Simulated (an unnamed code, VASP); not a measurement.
# Ge in two plane-wave programs, part 2 of 2

Wanted: the spread between two codes on one cell, functional and k mesh. Of the first pair: The structure shown is the start of the unnamed-code relaxation below; VASP solves that cell, so the two are compared at the walk's first step.

VASP 6.6.1 and the unnamed code.

So far. Step 3 (VASP: single point, LDA, start cell, pair 1): The run ends at a pressure of -0.55 GPa, with forces up to 0.28 eV/Å. Step 6 (VASP: single point, LDA, relaxed cell, pair 2): The run ends at a pressure of -0.04 GPa, with forces up to 0.0099 eV/Å.

### 8. VASP: zone-centre phonons, LDA

Level of this step: LDA; plane waves and PAW (Ge_d) (VASP).

Second derivatives magnify differences that forces hide, and they need a tight electronic threshold.

File INCAR:

```
SYSTEM = Ge
PREC = Accurate
ENCUT = 500
EDIFF = 1E-08
NELM = 120
ISMEAR = 0
SIGMA = 0.27211
LREAL = .FALSE.
ALGO = Normal
GGA = PW92
NBANDS = 20
LORBIT = 11
LWAVE = .FALSE.
LCHARG = .FALSE.
ISIF = 2
LDIPOL = .TRUE.
IDIPOL = 3
DIPOL = 0.5 0.5 0.5
LVHAR = .TRUE.
IBRION = 8
LASPH = .TRUE.
GGA_COMPAT = .FALSE.
NELMDL = -8
KPAR = 2
```

File POSCAR:

```
Ge
1.0
    3.9188481581      0.0000000000      0.0000000000
   -1.9594240790      3.3938220585      0.0000000000
    0.0000000000      0.0000000000     13.7000000014
Ge
2
Direct
    0.3333333333      0.6666666667      0.5226842913
    0.6666666666      0.3333333334      0.4773157087
```

File KPOINTS:

```
Automatic mesh
0
Gamma
12 12 1
0 0 0
```

Potentials, in the order of the species: Ge_d (LDA family, release 64).

Launch:

```
$ mpirun -np 2 vasp_std
```

The log of the run:

```text
[... set-up lines as in an earlier step ...]
 entering main loop
       N       E                     dE             d eps       ncg     rms          rms(c)
DAV:   1     0.181104043600E+03    0.18110E+03   -0.15200E+04   852   0.188E+03
DAV:   2     0.157941062599E+02   -0.16531E+03   -0.16071E+03   836   0.405E+02
DAV:   3    -0.824869494040E+01   -0.24043E+02   -0.23906E+02   960   0.139E+02
DAV:   4    -0.935511426890E+01   -0.11064E+01   -0.11055E+01   916   0.339E+01
[...]
DAV:  22    -0.914873661362E+01   -0.41441E-07   -0.32245E-09   752   0.839E-04    0.250E-05
DAV:  23    -0.914873663401E+01   -0.20395E-07   -0.71069E-10   684   0.285E-04    0.264E-05
DAV:  24    -0.914873663837E+01   -0.43565E-08   -0.21518E-10   676   0.173E-04
   1 F= -.91487366E+01 E0= -.91463296E+01  d E =-.481401E-02
 Linear response reoptimize wavefunctions to high precision
DAV:   1    -0.914873663853E+01   -0.16826E-09   -0.57317E-11   704   0.112E-04
DAV:   2    -0.914873663856E+01   -0.23647E-10   -0.21224E-11   512   0.675E-05
 Linear response DOF=           2
 Linear response progress:
[...]
RMM:  24    -0.197113948375E+00   -0.37353E-09   -0.53607E-07  5598   0.601E-04    0.628E-07
RMM:  25    -0.197113947888E+00    0.48700E-09   -0.60960E-07  5315   0.601E-04    0.599E-07
RMM:  26    -0.197113947627E+00    0.26015E-09   -0.54101E-07  5301   0.600E-04    0.623E-07
 first order change of Fermi-energy   0.12769E-03
 force on displaced ion       1 direction 1 : -13.765  -0.007  -0.000
 Linear response progress:
  Degree of freedom:   2/  2
       N       E                     dE             d eps       ncg     rms          rms(c)
RMM:   1    -0.235933310082E+00   -0.23593E+00    0.99248E+00   761   0.588E+01
RMM:   2    -0.217602781713E+00    0.18331E-01   -0.18687E-01  1241   0.788E+00    0.456E-01
RMM:   3    -0.192489788573E+00    0.25113E-01   -0.30280E-02  1149   0.274E+00    0.114E-01
RMM:   4    -0.193566113771E+00   -0.10763E-02   -0.17476E-02  1415   0.105E+00    0.723E-02
[...]
RMM:  23    -0.194904737035E+00    0.21124E-08   -0.77578E-07  1377   0.754E-04    0.304E-07
RMM:  24    -0.194904737540E+00   -0.50578E-09   -0.85043E-07  1302   0.753E-04    0.150E-07
RMM:  25    -0.194904737546E+00   -0.56240E-11   -0.75671E-07  1237   0.753E-04    0.965E-08
 first order change of Fermi-energy  -0.47249E+00
 force on displaced ion       1 direction 3 :  -0.000   0.000  -3.416
 Linear response finished
```

Hardware: 2 MPI ranks of Intel Xeon Platinum 8488C (Sapphire Rapids), shared host.

From OUTCAR (step 8):

```text
  Total        0.6528338      0.6528338      0.0334073      0.0000000      0.0000000     -0.0000000
  in kB        5.7404397      5.7404397      0.2937539      0.0000000      0.0000000     -0.0000000
  external PRESSURE =       3.9248778 kB  Pullay stress =       0.0000000 kB

 POSITION                                       TOTAL-FORCE (eV/Angst)
 -----------------------------------------------------------------------------------
     -0.00000      2.26255      7.16077         0.000000     -0.000000      0.111212
      1.95942      1.13127      6.53923        -0.000000      0.000000     -0.111212
 -----------------------------------------------------------------------------------
    total drift:                                0.000000     -0.000000     -0.000000

[... 1 part as in an earlier step ...]

[... 1 further part left out ...]
```

Energies printed during the response cycles are not total energies of the cell.

### 9. The unnamed code: zone-centre phonons, LDA

The same cell, functional (in two slightly different forms), mesh and smearing now go to the unnamed code, which takes its cutoff from its data sets.

The cell is taken from a series of runs on this material, whose earlier steps may have relaxed, scaled, displaced or heated it; both programs get it as it stands.

File input.yaml:

```yaml
crystal:
  lattice:
    - [3.9188481581, 0.0, 0.0]
    - [-1.959424079, 3.3938220585, 0.0]
    - [0.0, 0.0, 13.7000000014]
  atoms:
    - { symbol: Ge, position: [0.3333333333, 0.6666666667, 0.5226842913] }
    - { symbol: Ge, position: [0.6666666667, 0.3333333333, 0.4773157087] }
  periodic: [true, true, false]
kpoints:
  mp_grid: { grid: [12, 12, 1] }
hamiltonian:
  xc: lda
  pseudopotentials: { kind: nc, accuracy: standard }
scf:
  occupations: { method: gaussian, width: 0.27211 }
output:
  eigenvalues: true
phonons:
  method: dfpt
```

Launch:

```
$ dft run input.yaml --threads 4 --pin off --max-ram 8192MiB --backend cpu --events-out ev --progress --plain --runs-dir out
```

The log of the run:

```text
[...]
ASR residual: 3.686e-4 → 0.000e0 eV/Å²; symmetrization residual: 2.188e-4 eV/Å²
  The last average, over the group as it would stand without the narrowing to the FFT grids, took up to 7.105e-15 eV/Å² of the zone centre's force constants
  ASR residual per site (eV/Å²): 3.69e-4 3.69e-4
  Γ frequencies (cm⁻¹): 0.00 0.00 0.00 160.14 319.00 319.00
  non-analytic LO–TO correction: not included (Born effective charges unavailable; polar crystals: no LO–TO splitting at Γ)
[key lines of the parts left out:]
SCF converged after 9 iterations
Free energy (F): -4855.185094 eV
Fermi energy:    -4.680385 eV
```

Elapsed: 1.7 min, on 4 threads of Intel Xeon Platinum 8488C (Sapphire Rapids), shared host; peak memory 3.1 GiB.

### 10. Comparison

What differs besides the data sets and the points named for the pairs above, as far as they apply: the cutoff is 1061.24 eV in the unnamed code and 500 eV in VASP. Total energies have different zeros and are not compared.

Compared:

```csv
quantity,unnamed code,VASP,difference
optical mode 1 (cm⁻¹),160.1,160.0,+0.12 %
optical mode 2 to 3 (cm⁻¹),319.0,321.1,-0.65 %
```

Modes are paired by rising frequency, not by their patterns, so a pair may set unlike modes beside each other; they are those without the splitting of longitudinal modes. Where the cell holds vacuum, a pressure given here is an average over it and none of the material.

### 11. Summary of results

```json
{"r.m.s. force difference (single point, LDA, start cell, pair 1)": "2.9 meV/Å", "r.m.s. force difference (single point, LDA, relaxed cell, pair 2)": "5.3 meV/Å", "r.m.s. difference of the optical zone-centre modes, each program's sorted by frequency (zone-centre phonons, LDA)": "1.7 cm⁻¹", "difference in optical mode 2 to 3 (zone-centre phonons, LDA)": "-0.7 %"}
```

The r.m.s. force difference is 5.3 meV/Å (single point, LDA, relaxed cell, pair 2), within the 12 meV/Å picked in this series as the mark of a large difference. Among the rows given in per cent, the largest difference of the zone-centre phonons, LDA pair is in optical mode 2 to 3, -0.7 %. How closely two codes agree says nothing of how well the functional describes the real material.

### A check: the dipole correction in a response run

The input of VASP's phonon run in step 8 combines linear response (IBRION = 8) with the dipole correction (LDIPOL). VASP doesn't warn of that, but in this version the combination can spoil the modes that move atoms along the normal.

The rerun leaves the dipole correction out. Changes to INCAR:

```diff
-LDIPOL = .TRUE.
-IDIPOL = 3
-DIPOL = 0.5 0.5 0.5
-LVHAR = .TRUE.
```

Before and after:

| run | LDIPOL |
| --- | --- |
| first run | on |
| rerun | off |
| finite displacements | on |

The modes in cm⁻¹, with imaginary ones negative and each column sorted, so that a row need not be the same vibration throughout:

| no. | first run | rerun | finite displacements | unnamed code, unchanged |
| --- | --- | --- | --- | --- |
| 1 | 0.0 | 0.0 | 0.0 | 0.0 |
| 2 | 0.0 | 0.0 | 0.0 | 0.0 |
| 3 | 0.0 | 0.0 | 0.0 | 0.0 |
| 4 | 160.0 | 159.9 | 159.9 | 160.1 |
| 5 | 321.1 | 321.1 | 320.1 | 319.0 |
| 6 | 321.1 | 321.1 | 320.1 | 319.0 |

Finite displacements (IBRION = 6) are an independent check, and do work with the dipole correction. Row by row, the rerun and that check differ by at most 1.0 cm⁻¹. The first run was on 2 MPI ranks of Intel Xeon Platinum 8488C (Sapphire Rapids), shared host. The new runs used another build of VASP 6.6.1, on 2 MPI ranks of AMD EPYC (Zen 3) in a virtual machine, shared host.

Row by row, the first run and the rerun differ by at most 0.1 cm⁻¹. Row by row, the rerun and the unnamed code differ by at most 2.1 cm⁻¹. The other numbers above are still those of the first settings.

[Lines on the potential files, build, host, timing and source positions are cut from VASP's logs without a mark.]

[Logs are printed without paths, hosts, clocks, repeated set-up lines and the standing remarks that a program may print on its own settings, such as how far it seeks lower states.]

[Hosts, paths, dates, database ids (printed as entryN), source tags and the programs' standing remarks are cut or masked in the printed files.]

[VASP runs that did not converge can be left out without a line of their own.]
